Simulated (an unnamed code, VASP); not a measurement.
# Cross-check of TiO2 (Rutile) between VASP and the unnamed code, part 2 of 2

One calculation is typed for both programs; each brings its own data sets. How far apart do they land? The cell is taken from a series of runs on this material, whose earlier steps may have relaxed, scaled, displaced or heated it; both programs get it as it stands.

VASP 6.6.1 and the unnamed code.

So far: Set-up; VASP: G0W0 gap, r2SCAN.

### 3. The unnamed code: G0W0 gap, r2SCAN

Level of this step: the unnamed code beside VASP: G0W0 on Kohn-Sham DFT, plane waves, r2SCAN (unnamed code).

The unnamed code runs on its default PAW (the set named soft_2) files.

The same cell, functional and mesh now go to the unnamed code, which takes its cutoff from its data sets.

The input, input.yaml:

```yaml
crystal:
  lattice:
    - [4.5969571735, 0.0, 0.0]
    - [0.0, 4.5969571735, 0.0]
    - [0.0, 0.0, 2.9535436681]
  atoms:
    - { symbol: Ti, position: [0.0, 0.0, 0.0] }
    - { symbol: Ti, position: [0.5, 0.5, 0.5] }
    - { symbol: O, position: [0.3046328041, 0.3046328041, 0.0] }
    - { symbol: O, position: [0.1953671959, 0.8046328041, 0.5] }
    - { symbol: O, position: [0.6953671959, 0.6953671959, 0.0] }
    - { symbol: O, position: [0.8046328041, 0.1953671959, 0.5] }
kpoints:
  mp_grid: { grid: [4, 4, 6] }
hamiltonian:
  xc: r2scan
scf:
  occupations: { method: fixed }
gw:
  n_empty_bands: 229
  ecut_chi: 138
  qp_bands: [v2, c2]
  qp_kpoints: band_edges
  screening: { model: contour_deformation }
```

Run with:

```console
$ dft run input.yaml --threads 3 --pin off --max-ram 92160MiB --backend cuda --events-out ev --progress --plain --runs-dir out --devices 1 --max-vram 13GiB
```

Numbers of over 12 decimals in the logs are rounded to 6 here.

The log of the run:

```text
GPUs: using 1 of 1 available (devices: 1).
Engine: dft, x86_64-unknown-linux-gnu
Pseudopotentials: kind: paw
Pseudopotential: Ti, paw, valence charge 12, recommended cutoff 500 eV (meta_gga), Ti.paw
Pseudopotential: O, paw, valence charge 6, recommended cutoff 500 eV (meta_gga), O.paw
Functional definition: r2SCAN
  parameter k0 = 0.174
  parameter k1 = 0.065
  parameter a1 = 4.9479
  exchange = r2scan_x(k0 = k0, k1 = k1, a1 = a1)
  correlation = r2scan_c
device memory: the entry about to start is reckoned to put 1.3 GiB on a device that reports 24.6 GiB free (of which the cap on the GPU budget leaves the run 13.0 GiB)
GPU FFT provider: cuFFT
GPU libraries: cuBLAS 13.8.2, cuFFT 12.4.0, cuSOLVER 12.3.4
Crystal: 6 atoms, lattice volume = 62.414 Å³
Basis set: ecut = 500 eV, 1559 PW (Γ), exchange–correlation on 144×144×96 points (64 copies of the dense FFT grid, shifted against one another)
Bands: 30, of which v1, the nominal top of the filled ones, is band 24 counted from 1 (23 counted from 0)
Symmetry: 16 space group operations
Space group: P42/mnm (ITA 136), of the structure as read, at distance tolerance 4.0e-5 Å
k-points: 24 of 96
Non-local potential: Ti, projectors of the file, l = 0: 3, l = 1: 2, l = 2: 3, l = 3: 1
Non-local potential: O, projectors of the file, l = 0: 2, l = 1: 2, l = 2: 1
PAW form: soft (Blöchl's): semilocal exchange-correlation on the pseudo side does not see the compensation charge
PAW frozen core: Ti, regenerated for the run's functional (the file was generated under x = pbe(κ = 0.804, μ = 0.219515), c = pbe(β = 0.066725))
PAW frozen core: O, regenerated for the run's functional (the file was generated under x = pbe(κ = 0.804, μ = 0.219515), c = pbe(β = 0.066725))
PAW one-centre angular grid: Ti, 590 points (default); XC on 160 Gauss nodes
PAW one-centre angular grid: O, 302 points (default); XC on 160 Gauss nodes
Initial density: superposition of atomic densities (neutral atoms: chi_scale 0, normalization atom), corrected by the library's trained network
Initial wavefunctions: pseudopotential atomic-orbital guess
GPU buffer pool allocated for 31104 grid points (all kernels)
GPU transforms: local potential and band sums: pruned to the plane-wave sphere, on 36×36×24
Functional: x = r2scan, c = r2scan; τ floored in thin density (d = 2e-4 eV/Å³)
SCF iter   1: F=—  HF=-7292.561846 eV  |F-HF|=—  |Δ(HF+E_count)|=         —  Δρ=2.75e-2  dr2=5.51e-1  dr2_τ=3.86e-1  ethr=1.77e-3  ⟨swp⟩=4.0  Hψ=2738  notcnv=0  defer=46
preconditioner: auto → Resta (q_TF=auto, 2.611 Å⁻¹)  ε∞=7.3  [insulator: Δε(μ)=2.735 eV  Ē_g=10.562 eV  n_scr=18 (ndim 8)  ℏωp=26.6 eV  f_vac=0.017  ε∞_Penn≈7.3]
SCF iter   2: F=—  HF=-7292.582801 eV  |F-HF|=—  |Δ(HF+E_count)|=   2.10e-2  Δρ=1.22e-2  dr2=4.44e-2  dr2_τ=2.82e-2  ethr=1.15e-3  ⟨swp⟩=3.0  Hψ=1617  notcnv=0  defer=3
SCF iter   3: F=—  HF=-7292.577346 eV  |F-HF|=—  |Δ(HF+E_count)|=   5.45e-3  Δρ=4.04e-3  dr2=6.04e-3  dr2_τ=5.39e-4  ethr=9.25e-5  ⟨swp⟩=2.0  Hψ=1160  notcnv=0  defer=88
SCF iter   4: F=—  HF=-7292.577141 eV  |F-HF|=—  |Δ(HF+E_count)|=   2.05e-4  Δρ=1.15e-3  dr2=4.12e-4  dr2_τ=1.05e-4  ethr=1.26e-5  ⟨swp⟩=2.0  Hψ=1045  notcnv=0  defer=96
SCF iter   5: F=—  HF=-7292.577215 eV  |F-HF|=—  |Δ(HF+E_count)|=   7.32e-5  Δρ=1.84e-4  dr2=2.29e-5  dr2_τ=1.54e-6  ethr=8.58e-7  ⟨swp⟩=2.2  Hψ=1116  notcnv=0  defer=96
SCF iter   6: F=—  HF=-7292.577221 eV  |F-HF|=—  |Δ(HF+E_count)|=   5.98e-6  Δρ=5.25e-5  dr2=2.33e-6  dr2_τ=1.19e-7  ethr=4.76e-8  ⟨swp⟩=2.0  Hψ=1296  notcnv=0
SCF iter   7: F=—  HF=-7292.577220 eV  |F-HF|=—  |Δ(HF+E_count)|=   1.57e-8  Δρ=2.31e-5  dr2=3.91e-7  dr2_τ=1.88e-8  ethr=4.86e-9  ⟨swp⟩=2.7  Hψ=1250  notcnv=0
SCF iter   8: F=-7292.577220 eV  HF=-7292.577220 eV  |F-HF|=3.16e-9  |Δ(HF+E_count)|=   3.93e-8  Δρ=2.93e-6  dr2=6.06e-9  dr2_τ=1.34e-10  ethr=2.08e-10  ⟨swp⟩=5.0  Hψ=2148  notcnv=0
SCF 1 converged in 8 iterations: F = -7292.577220 eV  dr2 = 6.06e-9
  greatest PAW one-centre occupation: 1.000 electrons in one spin orbital (limit 2), on the Ti atom at site 1 (counted from 0), in its partial waves of l = 0
device memory: the entry about to start is reckoned to put 1.4 GiB (of the 1.5 GiB reckoned in all, the device holds 0.1 GiB already) on a device that reports 24.7 GiB free (of which the cap on the GPU budget leaves the run 12.9 GiB)
NSCF: frozen V_eff on 24 k-points, pencils in batches of 32, up to order 120
the band table was solved once the SCF had ended and its energy, with any forces and stress, was formed, with the checks that follow a solve (2856 applications of the Hamiltonian). They found nothing against the state; the energy, forces and stress were not computed again (output.eigenvalues in the input reference)
device memory: the entry about to start is reckoned to put 2.6 GiB on a device that reports 24.2 GiB free (of which the cap on the GPU budget leaves the run 13.0 GiB)
NSCF: frozen V_eff on 24 k-points
G₀W₀ screening: q 1/24
[... further progress lines ...]
[...]
Σ components = -7292.577220   (vs F -7292.577220, Δ=0.00e0)
--- Band table (eV; the first three rows and the last of 24) ---
  k-point 0: bands = [... 20 lower, 8.0622, 8.3291, 8.3291, 8.8071, 11.0270, 11.3499, 11.5686, 11.6668, ... 2 higher]
  k-point 1: bands = [... 20 lower, 7.0720, 7.8162, 7.8162, 8.6351, 11.4243, 11.5629, 11.5982, 11.9845, ... 2 higher]
  k-point 2: bands = [... 20 lower, 6.7251, 7.1833, 7.1833, 7.8100, 11.5015, 11.9020, 12.3379, 12.5661, ... 2 higher]
  k-point 23: bands = [... 20 lower, 7.4946, 7.4946, 8.1010, 8.1010, 11.7492, 11.7492, 12.3808, 12.3808, ... 2 higher]
--- G₀W₀: contour deformation, 7 samples at zero and on the imaginary axis and 1 off it, 96 q-points, 229 empty bands' worth ---
  eigenvalues of the whole cell's RPA ε∞ on this k-mesh (on a slab, of 1 + 4πα/V) = 6.2963, 6.2963, 7.4842; static W/v taken at q = 0 is 0.149231
  bands read: the sum over 253 bands ends inside a degenerate multiplet in 14 slots, whose members it reads at an even weight; the widest, k=3: bands 253 to 254 (counted from 1) at 1/2 each
  gw.qp_kpoints: band_edges: 19 of 24 stored k-points solved, in 1 pass; an edge of the gap read off the rows below is read off those points alone
    valence top: of the k-points left out ik 8 came nearest to being solved in a further pass, in band 23 (counted from 1, as in the quasiparticle table): it holds the edge there only if its correction is more favourable than any solved in that band by at least 0.765 eV; those differ by 0.130 eV
    conduction bottom: of the k-points left out ik 7 came nearest to being solved in a further pass, in band 26 (counted from 1, as in the quasiparticle table): it holds the edge there only if its correction is more favourable than any solved in that band by at least 0.524 eV; those differ by 0.144 eV
    ik  band        ε_KS         Σx   Σc(E_QP)       V_xc       Z   E_QP_lin       E_QP  E_QP is
     0    23      8.3291   -26.2350     4.3181   -21.9949  0.7294     8.4071     8.4072  root
     0    24      8.8071   -26.2010     4.5242   -21.7511  0.7186     8.8813     8.8815  root
     0    25     11.0270   -13.2820    -6.9596   -21.3293  0.7283    12.1393    12.1147  root
     0    26     11.3499   -13.2874    -6.7095   -21.0198  0.7291    12.3948    12.3728  root
     1    23      7.8162   -25.5963     4.0292   -21.6265  0.7272     7.8755     7.8756  root
     1    24      8.6351   -26.0936     4.6651   -21.4862  0.7171     8.6927     8.6928  root
     1    25     11.4243   -13.1823    -7.2978   -21.5174  0.7148    12.4869    12.4616  root
     1    26     11.5629   -13.7062    -6.9070   -21.6968  0.7245    12.6723    12.6465  root
     2    23      7.1833   -25.7900     4.7724   -20.9652  0.7099     7.1309     7.1309  root
     2    24      7.8100   -24.8031     4.5363   -20.2671  0.7094     7.8103     7.8103  root
     2    25     11.5015   -13.6825    -7.0319   -21.7361  0.7130    12.5476    12.5232  root
     2    26     11.9020   -13.8116    -7.4643   -22.4201  0.7147    13.0782    13.0461  root
     3    23      7.3326   -25.7807     4.7365   -20.9932  0.7111     7.2815     7.2816  root
     3    24      7.3326   -25.7807     4.7365   -20.9932  0.7111     7.2815     7.2816  root
     3    25     12.1143   -14.3756    -7.0730   -22.4866  0.6985    13.1822    13.1523  root
     3    26     12.1143   -14.3756    -7.0730   -22.4866  0.6985    13.1822    13.1523  root
     4    23      7.9559   -25.6867     4.3747   -21.3721  0.7184     8.0159     8.0160  root
     4    24      8.5671   -26.0171     4.5901   -21.4777  0.7173     8.6178     8.6178  root
     4    25     11.3230   -13.6001    -6.8783   -21.5496  0.7231    12.4196    12.3942  root
     4    26     11.6748   -13.4762    -6.8053   -21.2911  0.7190    12.7082    12.6844  root
     5    23      7.7362   -25.3728     4.3156   -21.0855  0.7164     7.7646     7.7646  root
     5    24      8.4256   -25.8665     4.5831   -21.3293  0.7162     8.4715     8.4715  root
     5    25     11.5436   -13.4324    -7.1949   -21.6756  0.7144    12.6179    12.5920  root
     5    26     11.8509   -14.2373    -6.9297   -22.2465  0.7110    12.9594    12.9304  root
[...]
21    23      7.3529   -26.1932     4.3356   -21.8477  0.7311     7.3430     7.3430  root
    21    24      7.3529   -26.1932     4.3356   -21.8477  0.7311     7.3430     7.3430  root
    21    25     11.5216   -13.8406    -6.9779   -21.9188  0.7210    12.6492    12.6219  root
    21    26     11.5216   -13.8406    -6.9779   -21.9188  0.7210    12.6492    12.6219  root
    23    23      8.1010   -26.2629     4.5313   -21.7457  0.7234     8.1151     8.1152  root
    23    24      8.1010   -26.2629     4.5313   -21.7457  0.7234     8.1151     8.1152  root
    23    25     11.7492   -13.6750    -6.9672   -21.6546  0.7102    12.7866    12.7616  root
    23    26     11.7492   -13.6750    -6.9672   -21.6546  0.7102    12.7866    12.7616  root
```

Elapsed: 39 s, on 1 × NVIDIA H100 80GB HBM3 (shared by up to 6 runs) with 3 threads of AMD EPYC 7R13 (Zen 3), shared host; peak memory 1.5 GiB.

### 4. Side by side

Known differences besides the potentials themselves: VASP keeps PBE cores, the unnamed code makes them for the functional; fixed occupations in the unnamed code, narrow Gaussian smearing in VASP; the cutoff is 500 eV in the unnamed code and 440 eV in VASP; the unnamed code integrates over frequency by contour deformation, VASP on a grid of NOMEGA points; the unnamed code's G0W0 levels solve the quasiparticle equation, VASP's are linearised. Total energies have different zeros and are not compared.

The two programs side by side:

```
                   quantity  unnamed  VASP  difference
  G0W0 gap on the mesh (eV)    3.20  3.28       -0.09
Kohn-Sham gap under it (eV)    2.22  2.21       +0.01
```

### 5. Summary of results

- difference in G0W0 gap on the mesh (G0W0 gap, r2SCAN): -0.087 eV

What this shows: The difference in G0W0 gap on the mesh is -0.087 eV (G0W0 gap, r2SCAN). Such differences can come from data sets, numerical settings and the points named under the comparisons, not from the functional's error against experiment.

### A fault in the set-up: too few frequencies

The run discussed here is shown in an earlier part, not in this one.

The frequency grid of VASP's G0W0 run drew no warning, which doesn't mean that it is fine enough. The input set NOMEGA = 64 and nothing else about the grid, which reaches 423 eV with a spacing of 0.88 eV near 10 eV. A coarse grid also brings a wide broadening, because the default CSHIFT goes as OMEGAMAX/NOMEGA, and that shifts the quasiparticle levels.

The rerun takes more frequencies, sets the end of the grid's dense part (OMEGAMAX), and fixes CSHIFT so that grid and broadening can be tested one at a time. After a fresh ground state and empty bands, the GW step runs with these changes:

```diff
-NOMEGA = 64
+NOMEGA = 384
+MAXMEM = 1400
+OMEGAMAX = 30
+CSHIFT = 0.2
```

MAXMEM only caps each rank's memory. One finer run alone wouldn't show convergence, so it is part of a series:

| run | NOMEGA | OMEGAMAX (eV) | CSHIFT (eV) | spacing near 10 eV (eV) | gap (eV) |
| --- | --- | --- | --- | --- | --- |
| first run | 64 | default | default | 0.88 | 3.283 |
| the same again | 64 | default | default | 0.88 | 3.283 |
| test | 192 | 30 | 0.4 | 0.31 | 3.167 |
| test | 192 | 30 | 0.2 | 0.31 | 3.143 |
| rerun | 384 | 30 | 0.2 | 0.15 | 3.148 |

Doubling the grid from 192 to 384 points moves the gap by 5 meV. Halving the broadening from 0.4 to 0.2 eV moves it by 25 meV. So the frequency integration is now good to about 0.03 eV. Differences are taken before rounding. The first run was on 8 MPI ranks of Intel Xeon 6975P-C (Granite Rapids), shared host. The new runs used another build of VASP 6.6.1, on 16 MPI ranks of AMD EPYC (Zen 3) in a virtual machine, shared host.

The quasiparticle gap on this mesh is 3.15 eV, not 3.28 eV: the first grid put it 0.14 eV (4 %) too high. The GW correction to the starting gap is +0.94 eV in place of +1.07 eV. Any other number that rests on VASP's first quasiparticle levels is still that of the coarse grid. The reruns keep the bands, response cutoff and k mesh of the first, so they say nothing about convergence in those.

Beside the unnamed code, whose run is unchanged:

| quantity (eV) | unnamed code | VASP, first | VASP, rerun | difference, first | difference, rerun |
| --- | --- | --- | --- | --- | --- |
| G0W0 gap | 3.20 | 3.28 | 3.15 | -0.09 | +0.05 |

The two programs' G0W0 gaps were 0.09 eV apart, and now are 0.05 eV apart. The difference has changed sign.

[Lines on the potential files, build, host, timing and source positions are cut from VASP's logs without a mark.]

[Logs are printed without paths, hosts, clocks, repeated set-up lines and the standing remarks that a program may print on its own settings, such as how far it seeks lower states.]

[Hosts, paths, dates, database ids (printed as entryN), source tags and the programs' standing remarks are cut or masked in the printed files.]
